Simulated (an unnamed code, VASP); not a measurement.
## Cross-check of MoSeS between VASP and the unnamed code

Aim: how closely do two programs agree when they are given the same cell, functional and k mesh? The cell is taken from a series of runs on this material, whose earlier steps may have relaxed, scaled, displaced or heated it; both programs get it as it stands.

Calculated with the unnamed code; plane waves, with VASP 6.6.1 beside it; PBEsol.

### Step 1. Set-up

The cell holds 3 atoms: 1 Mo, 1 S and 1 Se. Its edges and angles: a = 3.203 Å, b = 3.179 Å, c = 30.400 Å, α = 90.0°, β = 90.0°, γ = 120.2°. Vacuum lies along c.

Structure file:

```xyz
3
Lattice="3.2031 0.0000 0.0000 -1.6016 2.7462 0.0000 0.0000 0.0000 30.4000" Properties=species:S:1:pos:R:3
Mo    0.0000    1.8284   10.0244
S     1.6016    0.9168   11.5545
Se    1.6016    0.9165    8.3211
```

### Step 2. VASP: zone-centre phonons, PBEsol, pair 1

Second derivatives magnify differences that forces hide, and they need a tight electronic threshold.

Lines of VASP's logs that name or quote its potential files are left out.

Input file INCAR:

```
SYSTEM = MoSeS
PREC = Accurate
ENCUT = 500
EDIFF = 1E-08
NELM = 120
ISMEAR = 0
SIGMA = 0.01
LREAL = .FALSE.
ALGO = Normal
GGA = PS
NBANDS = 19
LASPH = .TRUE.
LORBIT = 11
LWAVE = .FALSE.
LCHARG = .FALSE.
ISIF = 2
LDIPOL = .TRUE.
IDIPOL = 3
DIPOL = 0.5 0.5 0.328
LVHAR = .TRUE.
IBRION = 8
GGA_COMPAT = .FALSE.
EFERMI = MIDGAP
NELMDL = -8
KPAR = 2
```

Input file POSCAR:

```
MoSeS
1.0
    3.2031081881      0.0000000000      0.0000000000
   -1.6015540940      2.7462333314      0.0000000000
    0.0000000000      0.0000000000     30.4000000000
Mo S Se
1 1 1
Direct
    0.3328897052      0.6657794104      0.3297507463
    0.6669137027      0.3338274053      0.3800811082
    0.6668632588      0.3337265176      0.2737207770
```

Input file KPOINTS:

```
Automatic mesh
0
Gamma
12 12 1
0 0 0
```

PAW data sets: Mo_sv, S and Se (PBE family, release 64).

Started as:

```bash
> mpirun -np 2 vasp_std
```

Numbers of over 12 decimals in the logs are rounded to 6 here.

Log:

```text
[banner, memory and clock lines left out]
running    2 mpi-ranks, on    1 nodes
 distrk:  each k-point on    1 cores,    2 groups
 distr:  one band on    1 cores,    1 groups

 POSCAR found type information on POSCAR MoS Se
 POSCAR found :  3 types and       3 ions
|                                                                             |
|               ----> ADVICE to this user running VASP <----                  |
|                                                                             |
|     You enforced a specific xc type in the INCAR file but a different       |
|     [... a line on the potential file left out ...]
|     I HOPE YOU KNOW WHAT YOU ARE DOING!                                     |
|                                                                             |

 LDA part: xc-table for (Slater+PW92), standard interpolation
 POSCAR, INCAR and KPOINTS ok, starting setup
 FFT: planning ... GRIDC
 FFT: planning ... GRID_SOFT
 FFT: planning ... GRID
 WAVECAR not read
 entering main loop
       N       E                     dE             d eps       ncg     rms          rms(c)
DAV:   1     0.150590908451E+03    0.15059E+03   -0.12663E+04  2306   0.997E+02
DAV:   2    -0.108846252779E+02   -0.16148E+03   -0.15809E+03  2351   0.211E+02
DAV:   3    -0.235940968431E+02   -0.12709E+02   -0.12654E+02  2247   0.560E+01
DAV:   4    -0.237475027372E+02   -0.15341E+00   -0.15296E+00  2157   0.676E+00
DAV:   5    -0.237504026224E+02   -0.28999E-02   -0.28995E-02  2160   0.902E-01
DAV:   6    -0.237505039836E+02   -0.10136E-03   -0.10136E-03  2189   0.155E-01
DAV:   7    -0.237505084676E+02   -0.44839E-05   -0.44838E-05  2191   0.294E-02
DAV:   8    -0.237505087009E+02   -0.23336E-06   -0.23330E-06  2226   0.626E-03    0.228E+01
DAV:   9    -0.228316598512E+02    0.91885E+00   -0.83799E+00  1761   0.184E+01    0.737E+00
DAV:  10    -0.226987111845E+02    0.13295E+00   -0.48539E+00  1782   0.124E+01    0.565E+00
DAV:  11    -0.224843911921E+02    0.21432E+00   -0.12262E+00  1757   0.658E+00    0.126E+00
DAV:  12    -0.224802136534E+02    0.41775E-02   -0.53889E-02  2025   0.149E+00    0.677E-01
DAV:  13    -0.224776905611E+02    0.25231E-02   -0.11219E-02  2000   0.764E-01    0.250E-01
DAV:  14    -0.224774844814E+02    0.20608E-03   -0.24247E-03  1978   0.304E-01    0.723E-02
[...]
DAV:  24    -0.224781684440E+02   -0.89693E-05   -0.27897E-07  1791   0.156E-03    0.428E-04
DAV:  25    -0.224781718222E+02   -0.33782E-05   -0.83821E-08  1885   0.808E-04    0.156E-04
DAV:  26    -0.224781736817E+02   -0.18595E-05   -0.31978E-08  1693   0.435E-04    0.241E-04
DAV:  27    -0.224781745726E+02   -0.89091E-06   -0.10499E-08  1705   0.242E-04    0.906E-05
DAV:  28    -0.224781748868E+02   -0.31424E-06   -0.11323E-09  1569   0.176E-04    0.893E-05
DAV:  29    -0.224781749741E+02   -0.87236E-07    0.49151E-10  1272   0.702E-05    0.423E-05
DAV:  30    -0.224781749995E+02   -0.25474E-07    0.72351E-10  1181   0.389E-05    0.170E-05
DAV:  31    -0.224781750080E+02   -0.84378E-08    0.76849E-10  1115   0.247E-05
   1 F= -.22478175E+02 E0= -.22478175E+02  d E =0.000000E+00
 Linear response reoptimize wavefunctions to high precision
DAV:   1    -0.224781750091E+02   -0.11223E-08    0.79860E-10  1257   0.119E-05
DAV:   2    -0.224781750092E+02   -0.96406E-10    0.81145E-10  1138   0.403E-06
 Linear response DOF=           9
 Linear response progress:
  Degree of freedom:   1/  9
       N       E                     dE             d eps       ncg     rms          rms(c)
RMM:   1    -0.770995291837E+00   -0.77100E+00    0.37625E+00  3045   0.206E+01
RMM:   2    -0.566301593979E+00    0.20469E+00   -0.29122E-01  4227   0.368E+00    0.177E-01
RMM:   3    -0.565318967723E+00    0.98263E-03   -0.70874E-03  5679   0.563E-01    0.959E-02
RMM:   4    -0.564224635234E+00    0.10943E-02    0.35842E-04  6489   0.179E-01    0.342E-02
RMM:   5    -0.564132496965E+00    0.92138E-04    0.29164E-04  6742   0.546E-02    0.634E-03
RMM:   6    -0.564222688246E+00   -0.90191E-04    0.21584E-04  6164   0.188E-02    0.207E-03
[...]
RMM:  10    -0.923378103730E-01    0.69855E-06   -0.32052E-08  4684   0.121E-04    0.163E-05
RMM:  11    -0.923379461225E-01   -0.13575E-06   -0.78398E-08  5307   0.633E-05    0.639E-06
RMM:  12    -0.923379976311E-01   -0.51509E-07    0.19673E-08  5286   0.511E-05    0.183E-06
RMM:  13    -0.923380039023E-01   -0.62712E-08    0.20460E-08  5144   0.474E-05    0.854E-07
 first order change of Fermi-energy  -0.31251E-03
 force on displaced ion       2 direction 1 :  -9.899  -0.000  -0.000
 Linear response progress:
  Degree of freedom:   5/  9
       N       E                     dE             d eps       ncg     rms          rms(c)
RMM:   1    -0.106361215170E+00   -0.10636E+00   -0.12726E-01  4011   0.175E+00
RMM:   2    -0.913790129053E-01    0.14982E-01   -0.12211E-02  2704   0.550E-01    0.127E-01
RMM:   3    -0.917337543375E-01   -0.35474E-03   -0.47797E-04  2756   0.124E-01    0.727E-02
RMM:   4    -0.919779709997E-01   -0.24422E-03   -0.69589E-05  2859   0.491E-02    0.139E-02
RMM:   5    -0.919586400618E-01    0.19331E-04   -0.41551E-06  2886   0.113E-02    0.647E-03
RMM:   6    -0.919431200789E-01    0.15520E-04   -0.86030E-07  2685   0.512E-03    0.291E-03
RMM:   7    -0.919406585402E-01    0.24615E-05   -0.14304E-07  2916   0.212E-03    0.143E-03
[...]
RMM:   8    -0.147043642470E+00   -0.12325E-03   -0.49298E-06  2690   0.897E-03    0.273E-03
RMM:   9    -0.147065329062E+00   -0.21687E-04   -0.62644E-07  2676   0.345E-03    0.216E-03
RMM:  10    -0.147157890893E+00   -0.92562E-04   -0.33128E-06  2758   0.523E-03    0.108E-03
RMM:  11    -0.147170034380E+00   -0.12143E-04   -0.30965E-07  2768   0.156E-03    0.489E-04
RMM:  12    -0.147185714582E+00   -0.15680E-04   -0.91795E-07  2871   0.164E-03    0.308E-04
RMM:  13    -0.147189180428E+00   -0.34658E-05    0.24820E-07  2988   0.110E-03    0.213E-04
RMM:  14    -0.147191399957E+00   -0.22195E-05   -0.45469E-07  2941   0.662E-04    0.101E-04
[...]
RMM:  19    -0.147186345624E+00    0.38670E-06    0.16665E-08  3056   0.802E-05    0.288E-06
RMM:  20    -0.147186280053E+00    0.65571E-07   -0.25247E-08  2894   0.613E-05    0.161E-06
RMM:  21    -0.147186293245E+00   -0.13192E-07   -0.18317E-08  2896   0.570E-05    0.759E-07
RMM:  22    -0.147186326586E+00   -0.33340E-07   -0.17040E-08  2792   0.536E-05    0.687E-07
RMM:  23    -0.147186391609E+00   -0.65023E-07   -0.12400E-08  2862   0.534E-05    0.493E-07
RMM:  24    -0.147186428930E+00   -0.37321E-07   -0.13444E-09  2860   0.526E-05    0.232E-07
RMM:  25    -0.147186451347E+00   -0.22417E-07   -0.61377E-09  2800   0.525E-05    0.186E-07
RMM:  26    -0.147186454247E+00   -0.29006E-08   -0.81980E-09  2645   0.522E-05    0.804E-08
 first order change of Fermi-energy   0.19834E+00
 force on displaced ion       2 direction 3 :  -0.000  -0.154 -10.066
 Linear response progress:
  Degree of freedom:   7/  9
       N       E                     dE             d eps       ncg     rms          rms(c)
RMM:   1    -0.740042957072E-01   -0.74004E-01   -0.22437E-02  6913   0.125E+00
RMM:   2    -0.677128630254E-01    0.62914E-02   -0.67355E-03  4701   0.369E-01    0.868E-02
RMM:   3    -0.678615601768E-01   -0.14870E-03   -0.55775E-04  4918   0.774E-02    0.520E-02
RMM:   4    -0.680146927057E-01   -0.15313E-03   -0.69828E-05  4905   0.421E-02    0.641E-03
RMM:   5    -0.679927504110E-01    0.21942E-04   -0.67536E-06  5179   0.975E-03    0.217E-03
RMM:   6    -0.679889765042E-01    0.37739E-05   -0.16721E-07  5397   0.284E-03    0.662E-04
RMM:   7    -0.679911066417E-01   -0.21301E-05    0.37832E-08  5037   0.665E-04    0.161E-04
RMM:   8    -0.679914688230E-01   -0.36218E-06   -0.25204E-09  5071   0.237E-04    0.634E-05
RMM:   9    -0.679915486924E-01   -0.79869E-07   -0.50697E-09  5193   0.101E-04    0.294E-05
RMM:  10    -0.679915822657E-01   -0.33573E-07   -0.28471E-09  5272   0.559E-05    0.528E-06
RMM:  11    -0.679915930614E-01   -0.10796E-07   -0.51723E-09  5412   0.293E-05    0.253E-06
RMM:  12    -0.679916016821E-01   -0.86207E-08    0.19346E-09  4927   0.252E-05    0.920E-07
 first order change of Fermi-energy  -0.19743E-03
 force on displaced ion       3 direction 1 :  -8.756  -0.001   0.001
 Linear response progress:
  Degree of freedom:   8/  9
       N       E                     dE             d eps       ncg     rms          rms(c)
RMM:   1    -0.735508749541E-01   -0.73551E-01   -0.22566E-02  3966   0.125E+00
RMM:   2    -0.673389111274E-01    0.62120E-02   -0.68414E-03  2706   0.368E-01    0.865E-02
RMM:   3    -0.674827258780E-01   -0.14381E-03   -0.63264E-04  2837   0.778E-02    0.519E-02
RMM:   4    -0.676358907802E-01   -0.15316E-03   -0.75169E-05  2854   0.423E-02    0.660E-03
RMM:   5    -0.676171326178E-01    0.18758E-04   -0.87089E-06  2862   0.102E-02    0.348E-03
RMM:   6    -0.676120475139E-01    0.50851E-05   -0.66389E-07  2782   0.458E-03    0.119E-03
RMM:   7    -0.676119726161E-01    0.74898E-07   -0.76719E-08  3024   0.155E-03    0.485E-04
RMM:   8    -0.676141822445E-01   -0.22096E-05   -0.53608E-08  3020   0.532E-04    0.135E-04
RMM:   9    -0.676142843898E-01   -0.10215E-06    0.51661E-08  3061   0.149E-04    0.379E-05
RMM:  10    -0.676142164744E-01    0.67915E-07    0.19970E-09  3091   0.586E-05    0.176E-05
RMM:  11    -0.676142080066E-01    0.84679E-08   -0.23498E-09  2948   0.423E-05    0.423E-06
 first order change of Fermi-energy  -0.14910E+00
 force on displaced ion       3 direction 2 :  -0.000  -8.839   0.128
 Linear response progress:
  Degree of freedom:   9/  9
       N       E                     dE             d eps       ncg     rms          rms(c)
RMM:   1    -0.164507291434E+00   -0.16451E+00   -0.10292E-01  4212   0.189E+00
RMM:   2    -0.129839138958E+00    0.34668E-01   -0.19655E-02  2809   0.653E-01    0.336E-01
RMM:   3    -0.125673765919E+00    0.41654E-02   -0.20018E-02  2883   0.430E-01    0.253E-01
[... 3 lines left out ...]
RMM:   7    -0.124015769192E+00   -0.13954E-03   -0.16519E-05  2782   0.203E-02    0.738E-03
RMM:   8    -0.124091491121E+00   -0.75722E-04   -0.27771E-06  2832   0.819E-03    0.403E-03
RMM:   9    -0.124166209345E+00   -0.74718E-04   -0.27435E-06  2605   0.598E-03    0.227E-03
RMM:  10    -0.124220562984E+00   -0.54354E-04   -0.15517E-06  2733   0.375E-03    0.777E-04
RMM:  11    -0.124250310345E+00   -0.29747E-04   -0.10524E-06  2843   0.235E-03    0.422E-04
RMM:  12    -0.124255997182E+00   -0.56868E-05   -0.37349E-07  2906   0.130E-03    0.347E-04
RMM:  13    -0.124265066468E+00   -0.90693E-05   -0.31082E-07  2920   0.102E-03    0.151E-04
RMM:  14    -0.124264692041E+00    0.37443E-06   -0.21357E-07  3075   0.657E-04    0.148E-04
[...]
RMM:  19    -0.124260164986E+00    0.22990E-06    0.26705E-08  2951   0.400E-05    0.650E-06
RMM:  20    -0.124260022512E+00    0.14247E-06    0.21514E-08  2993   0.438E-05    0.318E-06
RMM:  21    -0.124260058097E+00   -0.35585E-07    0.59056E-09  2832   0.265E-05    0.166E-06
RMM:  22    -0.124260096910E+00   -0.38813E-07    0.63369E-09  2913   0.259E-05    0.978E-07
RMM:  23    -0.124260149162E+00   -0.52251E-07    0.33454E-09  2682   0.236E-05    0.798E-07
RMM:  24    -0.124260203028E+00   -0.53866E-07    0.52865E-09  2780   0.233E-05    0.589E-07
RMM:  25    -0.124260239724E+00   -0.36696E-07    0.70701E-11  2750   0.227E-05    0.200E-07
RMM:  26    -0.124260245275E+00   -0.55511E-08    0.69281E-09  2463   0.221E-05    0.174E-07
 first order change of Fermi-energy   0.42108E+00
 force on displaced ion       3 direction 3 :   0.000   0.127  -8.868
 Linear response finished
```

Parts of OUTCAR (step 2):

```text
ion  position               nearest neighbor table
   1  0.333  0.666  0.330-   2 2.39   2 2.40   2 2.40   3 2.50   3 2.51   3 2.51
   2  0.667  0.334  0.380-   1 2.39   1 2.40   1 2.40
   3  0.667  0.334  0.274-   1 2.50   1 2.51   1 2.51

  LATTYP: Found a base centered orthorhombic cell.
 ALAT       =     3.2031081881
 B/A-ratio  =     1.7147302995
 C/A-ratio  =     9.4907815206

 Subroutine GETGRP returns: Found  2 space group operations
 (whereof  2 operations were pure point group operations)

The static configuration has the point symmetry C_1h.

 Found     43 irreducible k-points:

   k-points           NKPTS =     43   k-points in BZ     NKDIM =     43   number of bands    NBANDS=     19

   dimension x,y,z NGX =    24 NGY =   24 NGZ =  224
   dimension x,y,z NGXF=    48 NGYF=   48 NGZF=  448

   ENCUT  =  500.0 eV  36.75 Ry    6.06 a.u.   5.84  5.80 55.43*2*pi/ulx,y,z

   NELECT =      26.0000    total number of electrons

 k-points in reciprocal lattice and weights: Automatic mesh
   0.00000000  0.00000000  0.00000000       0.007
   0.08333333  0.00000000  0.00000000       0.028
   0.16666667  0.00000000  0.00000000       0.028
   0.25000000 -0.00000000  0.00000000       0.028
   0.33333333  0.00000000  0.00000000       0.028
   0.41666667 -0.00000000  0.00000000       0.028
   0.50000000 -0.00000000  0.00000000       0.014
   0.00000000  0.08333333  0.00000000       0.014
   0.08333333  0.08333333  0.00000000       0.028
[...]
0.16666667  0.41666667  0.00000000       0.014
   0.00000000  0.50000000  0.00000000       0.007

 dipolmoment           0.000000      0.000000      0.034436 electrons x Angstroem

 average (electrostatic) potential at core
       1 -84.3031       2 -94.3039       3 -61.0009

  Total        0.2188648      0.7949219      0.0733337      0.0000000     -0.0010241     -0.0000000
  in kB        1.3113054      4.7626910      0.4393714      0.0000000     -0.0061359     -0.0000000
  external PRESSURE =       2.1711226 kB  Pullay stress =       0.0000000 kB

  energy-cutoff  :      500.00
  volume of cell :      267.41
      direct lattice vectors                 reciprocal lattice vectors
     3.203108188  0.000000000  0.000000000     0.312196761  0.182067559  0.000000000
    -1.601554094  2.746233331  0.000000000     0.000000000  0.364135119  0.000000000
     0.000000000  0.000000000 30.400000000     0.000000000  0.000000000  0.032894737

 POSITION                                       TOTAL-FORCE (eV/Angst)
 -----------------------------------------------------------------------------------
      0.00000      1.82839     10.02442        -0.000000     -0.000333      0.043940
      1.60155      0.91677     11.55447        -0.000000     -0.000125      0.004383
      1.60155      0.91649      8.32111         0.000000      0.000458     -0.048323
 -----------------------------------------------------------------------------------
    total drift:                               -0.000000     -0.000175     -0.000015

 Eigenvectors and eigenvalues of the dynamical matrix
 ----------------------------------------------------

   1 f  =   14.225847 THz    89.383633 2PiTHz  474.523177 cm-1    58.833349 meV
             X         Y         Z           dx          dy          dz
      0.000000  1.828386 10.024423    -0.000000   -0.005341   -0.876240
      1.601554  0.916768 11.554466     0.000000    0.011526    0.470549
      1.601554  0.916491  8.321112     0.000000   -0.001437    0.103073

   2 f  =   10.720323 THz    67.357775 2PiTHz  357.591478 cm-1    44.335673 meV
             X         Y         Z           dx          dy          dz
      0.000000  1.828386 10.024423    -0.000000   -0.621980    0.020286
      1.601554  0.916768 11.554466     0.000000    0.754932    0.017453
      1.601554  0.916491  8.321112     0.000000    0.205088   -0.021003

   3 f  =   10.654044 THz    66.941333 2PiTHz  355.380659 cm-1    44.061566 meV
             X         Y         Z           dx          dy          dz
      0.000000  1.828386 10.024423    -0.622032    0.000000   -0.000000
      1.601554  0.916768 11.554466     0.755781   -0.000000   -0.000000
      1.601554  0.916491  8.321112     0.204624   -0.000000    0.000000

   4 f  =    9.395086 THz    59.031066 2PiTHz  313.386334 cm-1    38.854936 meV
             X         Y         Z           dx          dy          dz
      0.000000  1.828386 10.024423    -0.000000    0.018312    0.285097
      1.601554  0.916768 11.554466     0.000000   -0.026187    0.679623
      1.601554  0.916491  8.321112     0.000000   -0.003249   -0.675130

   5 f  =    6.249780 THz    39.268525 2PiTHz  208.470214 cm-1    25.847001 meV
             X         Y         Z           dx          dy          dz
      0.000000  1.828386 10.024423     0.000000    0.385795    0.007437
      1.601554  0.916768 11.554466     0.000000    0.523876    0.003070
      1.601554  0.916491  8.321112    -0.000000   -0.759376    0.000029

   6 f  =    6.224149 THz    39.107482 2PiTHz  207.615268 cm-1    25.741001 meV
             X         Y         Z           dx          dy          dz
      0.000000  1.828386 10.024423    -0.386112    0.000000    0.000000
      1.601554  0.916768 11.554466    -0.523431    0.000000    0.000000
      1.601554  0.916491  8.321112     0.759564   -0.000000    0.000000

   7 f/i=    0.004198 THz     0.026375 2PiTHz    0.140023 cm-1     0.017361 meV
             X         Y         Z           dx          dy          dz
      0.000000  1.828386 10.024423     0.681171    0.000000   -0.000000
      1.601554  0.916768 11.554466     0.393465    0.000000   -0.000000
      1.601554  0.916491  8.321112     0.617408    0.000000    0.000000

   8 f/i=    0.004212 THz     0.026463 2PiTHz    0.140489 cm-1     0.017418 meV
             X         Y         Z           dx          dy          dz
      0.000000  1.828386 10.024423    -0.000000    0.681131   -0.000038
      1.601554  0.916768 11.554466    -0.000000    0.393439   -0.000115
      1.601554  0.916491  8.321112    -0.000000    0.617467    0.000110

   9 f/i=    5.301693 THz    33.311521 2PiTHz  176.845451 cm-1    21.926032 meV
             X         Y         Z           dx          dy          dz
      0.000000  1.828386 10.024423    -0.000000   -0.000324    0.387888
      1.601554  0.916768 11.554466    -0.000000   -0.004205    0.562478
      1.601554  0.916491  8.321112     0.000000    0.003035    0.730160

 ELASTIC MODULI CONTR FROM IONIC RELAXATION (kBar)
 Direction    XX          YY          ZZ          XY          YZ          ZX
 --------------------------------------------------------------------------------
 XX         -95.9192    -66.4663   -215.5406     -0.0000      1.9475      0.0000
 YY         -66.4663    -94.2290   -211.5398     -0.0000     -3.3422     -0.0000
 ZZ        -215.5406   -211.5398   -578.2685     -0.0000     -0.4121     -0.0000
 XY          -0.0000     -0.0000     -0.0000    -10.8735     -0.0000      3.7159
 YZ           1.9475     -3.3422     -0.4121     -0.0000   -292.1355     -0.0000
 ZX           0.0000     -0.0000     -0.0000      3.7159     -0.0000   -252.3829
 --------------------------------------------------------------------------------

 vacuum level on the upper side and lower side of the slab         2.901         2.193
```

This run has no spin polarisation, so a moment on Mo, if there is one, isn't seen. The gap is read on the k-mesh alone, so it is an upper bound where the band edges lie off the mesh. Energies printed during the response cycles are not total energies of the cell. The PAW data sets were made with PBE, which is usual practice but a small mismatch for other functionals.

### Rerun: the dipole correction in a response run

The input of VASP's phonon run in step 2 combines linear response (IBRION = 8) with the dipole correction (LDIPOL). VASP doesn't warn of that, but in this version the combination can spoil the modes that move atoms along the normal. The modes show it: a free slab can be moved in any direction at no cost, so three of them must be zero, yet only two lie within 10 cm⁻¹ of zero.

The rerun leaves the dipole correction out. Changes to INCAR:

```diff
-LDIPOL = .TRUE.
-IDIPOL = 3
-DIPOL = 0.5 0.5 0.328
-LVHAR = .TRUE.
-KPAR = 2
+KPAR = 8
```

KPAR shares the k points among the ranks. Before and after:

| run | LDIPOL |
| --- | --- |
| first run | on |
| rerun | off |
| finite displacements | on |

The modes in cm⁻¹, with imaginary ones negative and each column sorted, so that a row need not be the same vibration throughout:

| no. | first run | rerun | finite displacements |
| --- | --- | --- | --- |
| 1 | -176.8 | -0.1 | -0.1 |
| 2 | -0.1 | -0.1 | -0.1 |
| 3 | -0.1 | -0.1 | 0.0 |
| 4 | 207.6 | 207.6 | 207.6 |
| 5 | 208.5 | 208.5 | 208.4 |
| 6 | 313.4 | 292.6 | 292.5 |
| 7 | 355.4 | 355.4 | 355.4 |
| 8 | 357.6 | 357.6 | 357.5 |
| 9 | 474.5 | 444.1 | 444.1 |

Finite displacements (IBRION = 6) are an independent check, and do work with the dipole correction. Row by row, the rerun and that check differ by at most 0.1 cm⁻¹. The first run was on 2 MPI ranks of Intel Xeon Platinum 8488C (Sapphire Rapids), shared host. The new runs used another build of VASP 6.6.1, on 8 MPI ranks of AMD EPYC (Zen 3) in a virtual machine, shared host.

Row by row, the first run and the rerun differ most at no. 1 (-176.8 against -0.1 cm⁻¹), no. 6 (313.4 against 292.6 cm⁻¹) and no. 9 (474.5 against 444.1 cm⁻¹). These values supersede the first ones. Other numbers and conclusions above still rest on the first settings, and may be off too.

[end of part 1 of 2]

[Lines on the potential files, build, host, timing and source positions are cut from VASP's logs without a mark.]

[Logs are printed without paths, hosts, clocks, repeated set-up lines and the standing remarks that a program may print on its own settings, such as how far it seeks lower states.]

[Hosts, paths, dates, database ids (printed as entryN), source tags and the programs' standing remarks are cut or masked in the printed files.]

[VASP runs that did not converge can be left out without a line of their own.]
